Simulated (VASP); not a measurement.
Set up this calculation in VASP 6.6.1, as the native input.

* Task: G0W0 quasiparticle levels
* Functional: PBE
* Potentials or basis: VASP PAW PBE potentials, release 64 (Si_GW)
* Cutoff: 500 eV
* k mesh: 6 × 6 × 2
* Occupations: gaussian, width 0.01 eV
* Spin: no spin polarisation
* Dipole correction: no
* GW scheme: G0W0
* GW iterations: 1
* Cutoff of the response function: 140
* Frequency points: 96
* Empty bands: 303
* Further INCAR settings: ALGO = EVGW0; EDIFF = 1e-08; NBANDS = 311

Si:

```xyz
4
Lattice="3.8321 0.0000 0.0000 -1.9161 3.3187 0.0000 0.0000 0.0000 6.3412" Properties=species:S:1:pos:R:3 pbc="T T T"
Si    0.0000    2.2125    0.0036
Si    1.9161    1.1062    3.1742
Si    0.0000    2.2125    2.3744
Si    1.9161    1.1062    5.5450
```

This isn't the form of Si at room conditions, which is diamond.

These files were run (other wordings do the same):

POSCAR

```
Si
1.0
    3.8321296575      0.0000000000      0.0000000000
   -1.9160648287      3.3187216340      0.0000000000
    0.0000000000      0.0000000000      6.3412164314
Si
4
Direct
    0.3333333333      0.6666666667      0.0005609359
    0.6666666667      0.3333333333      0.5005609359
    0.3333333333      0.6666666667      0.3744390641
    0.6666666667      0.3333333333      0.8744390641
```

INCAR.step1

```
SYSTEM = Si
ALGO = Normal
EDIFF = 1E-8
ENCUT = 500
GGA = PE
ISMEAR = 0
LASPH = .True.
LCHARG = .False.
LREAL = .False.
LWAVE = .True.
NELM = 80
PREC = Accurate
SIGMA = 0.01
```

INCAR.step2

```
SYSTEM = Si
ALGO = Exact
EDIFF = 1E-8
ENCUT = 500
GGA = PE
ISMEAR = 0
ISTART = 1
LASPH = .True.
LCHARG = .False.
LOPTICS = .True.
LREAL = .False.
LWAVE = .True.
NBANDS = 311
NELM = 1
PREC = Accurate
SIGMA = 0.01
```

INCAR.step3

```
SYSTEM = Si
ALGO = EVGW0
EDIFF = 1E-8
ENCUT = 500
ENCUTGW = 140.0
GGA = PE
ISMEAR = 0
ISTART = 1
LASPH = .True.
LCHARG = .False.
LREAL = .False.
LWAVE = .False.
NBANDS = 311
NBANDSGW = 16
NELMGW = 1
NOMEGA = 96
OMEGAMAX = 20
PREC = Accurate
PRECFOCK = Fast
SIGMA = 0.01
```

KPOINTS

```
k-points
0
Gamma
  6 6 2
  0 0 0
```

Potentials or basis: VASP PAW PBE potentials, release 64 (Si_GW).

Launch:

```sh
$ cat potpaw_PBE.64/Si_GW/POTCAR > POTCAR
$ cp INCAR.step1 INCAR
$ mpirun -np 1 vasp_std > vasp.out
$ cp INCAR.step2 INCAR
$ mpirun -np 1 vasp_std > vasp.out
$ cp INCAR.step3 INCAR
$ mpirun -np 1 vasp_std > vasp.out
```

Results of the run:

```yaml
Quasiparticle_gap: 0.91 eV
Least_direct_quasiparticle_gap: 1.63 eV
Band_gap_of_the_starting_levels_on_the_mesh: 0.42 eV
Least_direct_gap_of_the_starting_levels_on_the_mesh: 1.03 eV
```

Caveat: the k points lie up to 0.50 Å⁻¹ apart; screening cutoff and mesh are small and nothing is extrapolated, so the quasiparticle values aren't converged.

Run time: 12 min on 1 thread of Intel(R) Xeon(R) 6975P-C (Granite Rapids), with other jobs on the host, peak memory 1.6 GiB.

A closer look at the VASP input:

The output of the VASP run above holds a warning:

```
Automatic setting of frequency mesh for GW failed. Frequency mesh
properly not suitable for determining QP energies. Consider
increasing number of kpoints.
```

The frequency grid, with NOMEGA = 96 and OMEGAMAX = 20, is too coarse for a Kohn–Sham gap of 0.42 eV. The warning speaks of k-points, but it appears when OMEGAMAX/NOMEGA is more than about half the Kohn–Sham gap, and a denser frequency grid ends it on the same k mesh.

The run was repeated with this line in the INCAR, all else as before:

```
NOMEGA = 192
```

The warning no longer appears. A third run, with NOMEGA = 288, tests whether that is enough.

|  | first run | second run | third run |
| --- | --- | --- | --- |
| quasiparticle gap (eV) | 0.91 | 0.91 | 0.91 |
| least direct quasiparticle gap (eV) | 1.63 | 1.62 | 1.62 |

Here the coarse grid did no harm to the gap, which could only be known by checking. The k mesh, the bands and the response cutoff are unchanged, so this says nothing about their convergence.

All runs used VASP 6.6.1, the later ones in a build with local bug fixes that don't change this comparison. The second took 23 min on one core of an Intel Xeon Platinum 8375C, on a shared host.
